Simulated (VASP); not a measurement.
# CdTe (F-43m) in VASP: a series of runs, part 2 of 3

VASP 6.6.1.

## Step 4: Dielectric tensor, r2SCAN

Contents of INCAR:

```
ALGO = Normal ; EDIFF = 1E-8
ENCUT = 520 ; ISIF = 2
ISMEAR = 0 ; LASPH = T
LCALCEPS = T ; LCHARG = F
LMIXTAU = T ; LREAL = F
LWAVE = F ; METAGGA = R2SCAN
NELM = 100 ; PREC = Accurate
SIGMA = 0.01
```

Contents of KPOINTS:

```
k-points
0
Gamma
  7 7 7
```

Contents of POSCAR:

```
CdTe
1.0
    0.0000000000      3.2050000000      3.2050000000
    3.2050000000      0.0000000000      3.2050000000
    3.2050000000      3.2050000000      0.0000000000
Te Cd
1 1
Direct
    0.7500000000      0.7500000000      0.7500000000
    0.0000000000      0.0000000000      0.0000000000
```

Potentials or basis: VASP PAW PBE potentials, release 64 (Te, Cd).

Launch:

```
> cat potpaw_PBE.64/Te/POTCAR potpaw_PBE.64/Cd/POTCAR > POTCAR
> mpirun -np 1 vasp_std > vasp.out
```

OUTCAR:

```text
EDIFF = 1E-8
   ENCUT = 520
   ISIF = 2
   ISMEAR = 0
   LASPH = T
   LREAL = F
   METAGGA = R2SCAN
   NELM = 100
   PREC = Accurate

 ion  position               nearest neighbor table
   1  0.750  0.750  0.750-   2 2.78   2 2.78   2 2.78   2 2.78
   2  0.000  0.000  0.000-   1 2.78   1 2.78   1 2.78   1 2.78

  LATTYP: Found a face centered cubic cell.
 ALAT       =     6.4100000000

  Lattice vectors:

 A1 = (   0.0000000000,   3.2050000000,   3.2050000000)
 A2 = (   3.2050000000,   0.0000000000,   3.2050000000)
 A3 = (   3.2050000000,   3.2050000000,   0.0000000000)

Analysis of symmetry for initial positions (statically):
=====================================================================
 Subroutine PRICEL returns:
 Original cell was already a primitive cell.

 Routine SETGRP: Setting up the symmetry group for a
 face centered cubic supercell.

 Subroutine GETGRP returns: Found 24 space group operations
 (whereof 24 operations were pure point group operations)
 out of a pool of 48 trial point group operations.

The static configuration has the point symmetry T_d .

Analysis of symmetry for dynamics (positions and initial velocities):
=====================================================================
 Subroutine PRICEL returns:
 Original cell was already a primitive cell.

 Routine SETGRP: Setting up the symmetry group for a
 face centered cubic supercell.

 Subroutine GETGRP returns: Found 24 space group operations
 (whereof 24 operations were pure point group operations)
 out of a pool of 48 trial point group operations.

The dynamic configuration has the point symmetry T_d .

 Subroutine INISYM returns: Found 24 space group operations
 (whereof 24 operations are pure point group operations),
 and found     1 'primitive' translations

----------------------------------------------------------------------------------------

                                     Primitive cell

  volume of cell :      65.8437

  direct lattice vectors                    reciprocal lattice vectors
     0.000000000  3.205000000  3.205000000    -0.156006240  0.156006240  0.156006240
     3.205000000  0.000000000  3.205000000     0.156006240 -0.156006240  0.156006240
     3.205000000  3.205000000  0.000000000     0.156006240  0.156006240 -0.156006240

  length of vectors
     4.532554467  4.532554467  4.532554467     0.270210734  0.270210734  0.270210734

  position of ions in fractional coordinates (direct lattice)
     0.750000000  0.750000000  0.750000000
     0.000000000  0.000000000  0.000000000

  ion indices of the primitive-cell ions
   primitive index   ion index
                 1           1
                 2           2

----------------------------------------------------------------------------------------

 KPOINTS: k-points

Automatic generation of k-mesh.
 Grid dimensions read from file:
 generate k-points for:    7    7    7

 Generating k-lattice:

  Cartesian coordinates                     Fractional coordinates (reciprocal lattice)
    -0.022286606  0.022286606  0.022286606     0.142857143  0.000000000  0.000000000
     0.022286606 -0.022286606  0.022286606     0.000000000  0.142857143  0.000000000
     0.022286606  0.022286606 -0.022286606     0.000000000  0.000000000  0.142857143

[... 77 lines left out ...]
   LHFCALC =     F    Hartree Fock is set to
   AEXX    =    0.0000 exact exchange contribution
   IVDW    =     0    specifies the selected vdW correction
   LEPSILON=     F    determine dielectric tensor
   LRPA    =     F    only Hartree local field effects (RPA)
   LRPA       =     F
 non-spin polarized calculation
 Gauss-broadening in eV      SIGMA  =   0.01
  energy-cutoff  :      520.00
  volume of cell :       65.84
 maximum number of plane-waves:      1807
 NGX is ok and might be reduce to    36
   NGX = 17   NGY = 17   NGZ = 17

 Total electronic dipole moment: p[elc]=(    -0.01525    -0.01525    -0.01525 ) |e| Angst

 number of electron      17.9999995 magnetization

 Free energy of the ion-electron system (eV)
  ---------------------------------------------------
  ext. energy  EPLUGINS =         0.00000000
  ---------------------------------------------------
  free energy    TOTEN  =       -46.59658396 eV

  energy without entropy =      -46.59658396  energy(sigma->0) =      -46.59658396

 E-fermi :   2.4889     XC(G=0):  -9.2593

 val. band max:        2.4131407758   @ k =   0.0000   0.0000   0.0000
 cond. band min:   10000.0000000000   @ k =   0.0000   0.0000   0.0000
 fundamental gap:   9997.5868592242
 Fermi energy:         2.4889200284

 k-point     1 :       0.0000    0.0000    0.0000
  band No.  band energies     occupation
      1      -9.3204      2.00000
      2      -6.2704      2.00000
      3      -6.2697      2.00000
      4      -6.2690      2.00000
      5      -5.9570      2.00000
      6      -5.9570      2.00000
      7       2.4124      2.00000
      8       2.4130      2.00000
      9       2.4131      2.00000
     10   10000.0000      0.00000
     11   10000.0000      0.00000
     12   10000.0000      0.00000
     13   10000.0000      0.00000
[... 354 lines left out ...]
  band No.  band energies     occupation
      1      -9.0477      2.00000
      2      -6.2192      2.00000
      3      -6.2187      2.00000
      4      -5.9688      2.00000
      5      -5.9565      2.00000
      6      -5.9562      2.00000
      7      -0.8260      2.00000
      8       1.8568      2.00000
      9       1.8570      2.00000
     10   10000.0000      0.00000
     11   10000.0000      0.00000
     12   10000.0000      0.00000
     13   10000.0000      0.00000

 [... further k-points ...]

------------------------ aborting loop because EDIFF is reached ----------------------------------------

            Ionic dipole moment: p[ion]=(    -9.61500    -9.61500    -9.61500 ) |e| Angst

 Total electronic dipole moment: p[elc]=(    -0.01524    -0.01524     0.00750 ) |e| Angst

 MACROSCOPIC STATIC DIELECTRIC TENSOR (including local field effects)
 ------------------------------------------------------
           7.252022    -0.000000     0.000000
           0.000000     7.252022     0.000000
           0.000000     0.000000     7.252022
 ------------------------------------------------------

 PIEZOELECTRIC TENSOR (including local field effects) (e Angst)
          XX          YY          ZZ          XY          YZ          ZX
  --------------------------------------------------------------------------------
  x     0.00000    -0.00000    -0.00000    -0.00000     2.31108     0.00000
  y     0.00000     0.00000     0.00000     0.00000     0.00000     2.31108
  z     0.00000     0.00000     0.00000     2.31108    -0.00000     0.00000

 PIEZOELECTRIC TENSOR (including local field effects) (C/m^2)
          XX          YY          ZZ          XY          YZ          ZX
  --------------------------------------------------------------------------------
  x     0.00000    -0.00000    -0.00000    -0.00000     0.56236     0.00000
  y     0.00000     0.00000     0.00000     0.00000     0.00000     0.56236
  z     0.00000     0.00000     0.00000     0.56236    -0.00000     0.00000

 BORN EFFECTIVE CHARGES (including local field effects) (in |e|, cummulative output)
 ---------------------------------------------------------------------------------
 ion    1
    1    -2.11637     0.00000    -0.00000
    2    -0.00000    -2.11637     0.00000
    3     0.00000     0.00000    -2.11637
 ion    2
    1     2.11637    -0.00000    -0.00000
    2     0.00000     2.11637     0.00000
    3    -0.00000    -0.00000     2.11637

  FORCE on cell =-STRESS in cart. coord.  units (eV):
  Direction    XX          YY          ZZ          XY          YZ          ZX
  --------------------------------------------------------------------------------------
  -------------------------------------------------------------------------------------
  Total        1.3829912      1.3829912      1.3829912     -0.0000000      0.0000000     -0.0000000
  in kB       33.6523900     33.6523900     33.6523900     -0.0000000      0.0000000     -0.0000000
  external PRESSURE =      33.6523900 kB  Pullay stress =       0.0000000 kB

 VOLUME and BASIS-vectors are now :
 -----------------------------------------------------------------------------
  energy-cutoff  :      520.00
  volume of cell :       65.84
      direct lattice vectors                 reciprocal lattice vectors
     0.000000000  3.205000000  3.205000000    -0.156006240  0.156006240  0.156006240
     3.205000000  0.000000000  3.205000000     0.156006240 -0.156006240  0.156006240
     3.205000000  3.205000000  0.000000000     0.156006240  0.156006240 -0.156006240

 POSITION                                       TOTAL-FORCE (eV/Angst)
 -----------------------------------------------------------------------------------
      4.80750      4.80750      4.80750         0.000000      0.000000      0.000000
      0.00000      0.00000      0.00000        -0.000000     -0.000000     -0.000000
 -----------------------------------------------------------------------------------
    total drift:                                0.000002      0.000002      0.000002

  FREE ENERGIE OF THE ION-ELECTRON SYSTEM (eV)
  ---------------------------------------------------
  free  energy   TOTEN  =       -46.5965839576 eV

  energy  without entropy=      -46.5965839576  energy(sigma->0) =      -46.59658396
```

OSZICAR:

```text
N       E                     dE             d eps       ncg     rms          rms(c)
DAV:   1     0.588755578400E+02    0.58876E+02   -0.84452E+03   520   0.123E+03
DAV:   2    -0.470320016070E+02   -0.10591E+03   -0.10145E+03   575   0.281E+02
DAV:   3    -0.511169194678E+02   -0.40849E+01   -0.40750E+01   620   0.593E+01
[... 12 lines left out ...]
DMP:  13    -0.465965838514E+02   -0.70738E-07   -0.55490E-07  1300   0.702E-07   0.132E-06
DMP:  14    -0.465965838963E+02   -0.44927E-07   -0.33273E-07  1300   0.392E-07   0.847E-07
DMP:  15    -0.465965839235E+02   -0.27155E-07   -0.20055E-07  1300   0.230E-07   0.523E-07
DMP:  16    -0.465965839401E+02   -0.16664E-07   -0.12467E-07  1300   0.139E-07   0.332E-07
DMP:  17    -0.465965839507E+02   -0.10587E-07   -0.79622E-08  1300   0.871E-08   0.216E-07
DMP:  18    -0.465965839576E+02   -0.68712E-08   -0.52887E-08  1300   0.570E-08   0.145E-07
   1 F= -.46596584E+02 E0= -.46596584E+02  d E =-.395012E-29
```

Run time: 68 min. Hardware: 1 thread of AMD EPYC 9R45 (Zen 5), shared host; peak memory 0.51 GiB.

Results:

```
Band gap on the k mesh                  : 1.38 eV, direct
Electronic dielectric tensor (diagonal) : 7.25
Born charges (mean of the diagonal)     : Te -2.12; Cd +2.12 e
```

Levels at points of the mesh, in eV from the valence-band top:
| k point | band 5 | band 6 | band 7 | band 8 | band 9 | band 10 | band 11 | band 12 | band 13 |
| --- | --- | --- | --- | --- | --- | --- | --- | --- | --- |
| (0.00, 0.00, 0.00) | -8.37 | -8.37 | 0.00 | 0.00 | 0.00 | 1.38 | 5.00 | 5.00 | 5.00 |

Electronic dielectric tensor:
```
7.25 0.00 0.00
0.00 7.25 0.00
0.00 0.00 7.25
```

Born effective charge tensors (e):
atom 1, Te
```
-2.12  0.00  0.00
 0.00 -2.12  0.00
 0.00  0.00 -2.12
```
atom 2, Cd
```
2.12 0.00 0.00
0.00 2.12 0.00
0.00 0.00 2.12
```

Dipole moments of the cell (e·Å, modulo the quantum; the electronic one includes what the last applied field induces): ionic -9.615, -9.615, -9.615; electronic -0.015, -0.015, 0.007

Caveat: the PAW data sets were made with another functional, which shifts forces and pressure a little; spin-orbit coupling is left out, which moves the levels of the heavy elements. r2SCAN opens gaps a little over a GGA but as a rule still falls short of measured ones.

## Step 5: Density of states, RPBE, non-collinear spin, zero start, spin-orbit coupling

POSCAR is that of step 4.

Contents of INCAR.step1:

```
SYSTEM = CdTe
PREC     = Accurate       ! precision mode
ENCUT    = 520            ! plane-wave cutoff, eV
EDIFF    = 1E-6           ! SCF threshold, eV
ISMEAR   = -1             ! smearing method
SIGMA    = 0.05           ! smearing width, eV
LREAL    = .FALSE.        ! projectors in reciprocal space
LASPH    = .TRUE.         ! aspherical terms in the spheres
NELM     = 150            ! most SCF steps
ALGO     = Normal         ! electronic algorithm
ISIF     = 2              ! what is computed and relaxed
LWAVE    = .FALSE.        ! write WAVECAR
LCHARG   = .TRUE.         ! write CHGCAR
MAGMOM   = 0 0 0 0 0 0    ! initial moments
LSORBIT  = .TRUE.         ! spin-orbit coupling
GGA_COMPAT= .FALSE.      
LORBMOM  = .TRUE.       
GGA      = RP             ! functional
NBANDS   = 30             ! bands
```

Contents of KPOINTS.step1:

```
Automatic mesh
0
G
  7 7 7
  0 0 0
```

Contents of INCAR.step2:

```
SYSTEM = CdTe
PREC     = Accurate       ! precision mode
ENCUT    = 520            ! plane-wave cutoff, eV
EDIFF    = 1E-6           ! SCF threshold, eV
ISMEAR   = -5             ! smearing method
SIGMA    = 0.05           ! smearing width, eV
LREAL    = .FALSE.        ! projectors in reciprocal space
LASPH    = .TRUE.         ! aspherical terms in the spheres
NELM     = 150            ! most SCF steps
ALGO     = Normal         ! electronic algorithm
ISIF     = 2              ! what is computed and relaxed
LWAVE    = .FALSE.        ! write WAVECAR
LCHARG   = .FALSE.        ! write CHGCAR
MAGMOM   = 0 0 0 0 0 0    ! initial moments
LORBIT   = 11             ! projections on sites
LSORBIT  = .TRUE.         ! spin-orbit coupling
GGA_COMPAT= .FALSE.      
LORBMOM  = .TRUE.       
GGA      = RP             ! functional
NBANDS   = 30             ! bands
NEDOS    = 1001           ! points of the DOS
ICHARG   = 11             ! starting density
```

Contents of KPOINTS.step2:

```
Automatic mesh
0
G
  11 11 11
  0 0 0
```

Launch:

```
> cat potpaw_PBE.64/Te/POTCAR potpaw_PBE.64/Cd/POTCAR > POTCAR
> cp INCAR.step1 INCAR
> cp KPOINTS.step1 KPOINTS
> mpirun -np 1 vasp_ncl > vasp.out
> cp INCAR.step2 INCAR
> cp KPOINTS.step2 KPOINTS
> mpirun -np 1 vasp_ncl > vasp.out
```

Wall time 5.5 min (1 thread of Intel Xeon Platinum 8375C at 2.90GHz (Ice Lake), shared host); peak memory 0.54 GiB.

The run converged. Its results:

| Property | Result |
| --- | --- |
| Net moment | 0.00 μB per cell |
| Valence electrons inside the program's atomic spheres | Te 3.46; Cd 10.34 |

Moments on the atoms (μB; x, y, z):
```
Te  0.00 0.00 0.00
Cd  0.00 0.00 0.00
```

Caveat: the PAW data sets were made with another functional, which shifts forces and pressure a little.

(Continued in part 3 of 3.)

Where the log of VASP gives a gap of about 10000 eV, its empty bands hold a placeholder energy. The results here don't use that gap.

Refining the calculation:

There is a warning in the output of one of the VASP runs behind these results (CdTe, r2SCAN, 7×7×7 mesh):

```
One or more components of EFIELD_PEAD are too large for comfort. In
all probability, you are too near to the onset of Zener tunneling.
Possible SOLUTIONS:
) Choose a smaller electric field.
) Use a less dense grid of k-points.
```

The finite field is too strong for this gap and k mesh. Near the onset of Zener tunnelling the polarised state is no longer stable, and the response needn't be linear. A weaker field also needs a tight EDIFF, as the signal shrinks with it.

So the calculation was run again with this line in the INCAR, and nothing else changed:

```
EFIELD_PEAD = 0.002 0.002 0.002
```

The warning no longer appears.

|  | first run | second run |
| --- | --- | --- |
| electronic dielectric constant, mean of the diagonal | 7.25 | 7.24 |
| largest Born charge in size, mean of the diagonal (e) | 2.12 | 2.15 |

With the change the largest Born charge rises by 0.03 e. The weaker field's signal is nearer the noise of the electronic convergence, so the difference is a guide to the uncertainty rather than a correction.

Both runs used VASP 6.6.1, the later one in a build with local bug fixes that don't change this comparison. The second took 29 min on one core of an Intel Xeon 6975P-C, on a shared host.
